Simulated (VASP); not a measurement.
Runs of VASP 6.6.1 on Ge3N. The structure is that of space group Fm-3m (No. 225), or close to it. The cells are those of the table. The cell was built from a structure type or drawn by symmetry, and may not be a known phase.

```tsv
task	cell	k mesh	cutoff (eV)	gap on the mesh (eV)	pressure (GPa)	relaxed volume (Å³/atom)
single point	a = 4.428 Å, angles 60.0°, 4 atoms	4 × 4 × 4	520	none	-0.2	-
relaxation of cell and atoms	relaxed from a = 4.428 Å, angles 60.0°, 4 atoms	6 × 6 × 6	600	-	-0.1	15.48
relaxation of cell and atoms	relaxed from a = 4.829 Å, angles 60.0°, 4 atoms	4 × 4 × 4	600	-	-0.2	(a)
single point	a = 4.829 Å, angles 60.0°, 4 atoms	4 × 4 × 4	520	none	-12.8	-
single point	a = 4.441 Å, angles 60.0°, 4 atoms	6 × 6 × 6	520	none	-0.2	-
```

Alike in all rows: level PBE; potentials or basis VASP PAW PBE potentials, release 64 (Ge_d, N); no spin polarisation; smearing gaussian 0.1 eV.

Q: Estimate the missing entries.

A: (a) 15.35.

Caveats: some runs use coarse meshes; the highest band isn't always empty, so the run may have too few bands (at least some runs); the volume moved by over 15 % at a fixed basis, so the end points are rough (at least some runs).

A k mesh can miss the band edges, and the runs leave out spin-orbit coupling on Ge.

A gap of «none» marks levels without a gap at the run's occupations.

Wall time of the runs with 4 atoms in the input: PBE single point (3 runs), 32 to 64 s each; PBE cell relaxation (2 runs), 2.1 to 2.3 min each. They ran on one MPI rank of Intel Xeon 8259CL. Launch command: `mpirun -np 1 vasp_std > vasp.out`. Each time covers all that its run computed. The hosts were shared with other jobs, which can slow a run.

A closer look at the VASP input:

The output of one of the VASP runs behind these results (Ge3N, PBE, 4×4×4 mesh) holds a warning:

```
Your highest band is occupied at some k-points! Unless you are
performing a calculation for an insulator or semiconductor, without
unoccupied bands, you have included TOO FEW BANDS!! Please increase
the parameter NBANDS in file INCAR to ensure that the highest band
is unoccupied at all k-points. It is always recommended to include
a few unoccupied bands to accelerate the convergence of
molecular-dynamics runs (even for insulators or semiconductors),
since the presence of unoccupied bands improves wavefunction
prediction and helps to suppress 'band-crossings'.
```

With 28 bands the highest one wasn't always empty. A run without an empty band can't tell whether further states should be occupied, and if they should, its results are off.

The run was repeated with this line in the INCAR, and nothing else changed:

```
NBANDS = 40
```

The warning no longer appears.

|  | first run | second run |
| --- | --- | --- |
| relaxed volume per atom (Å³) | 15.35 | 15.35 |
| relaxed length of the first cell vector (Å) | 4.428 | 4.428 |

Here the values hardly move, which could only be known by checking.

Both runs used VASP 6.6.1, the later one in a build with local bug fixes. The second took 119 s on one core of an Intel Xeon Platinum 8375C, on a shared host.
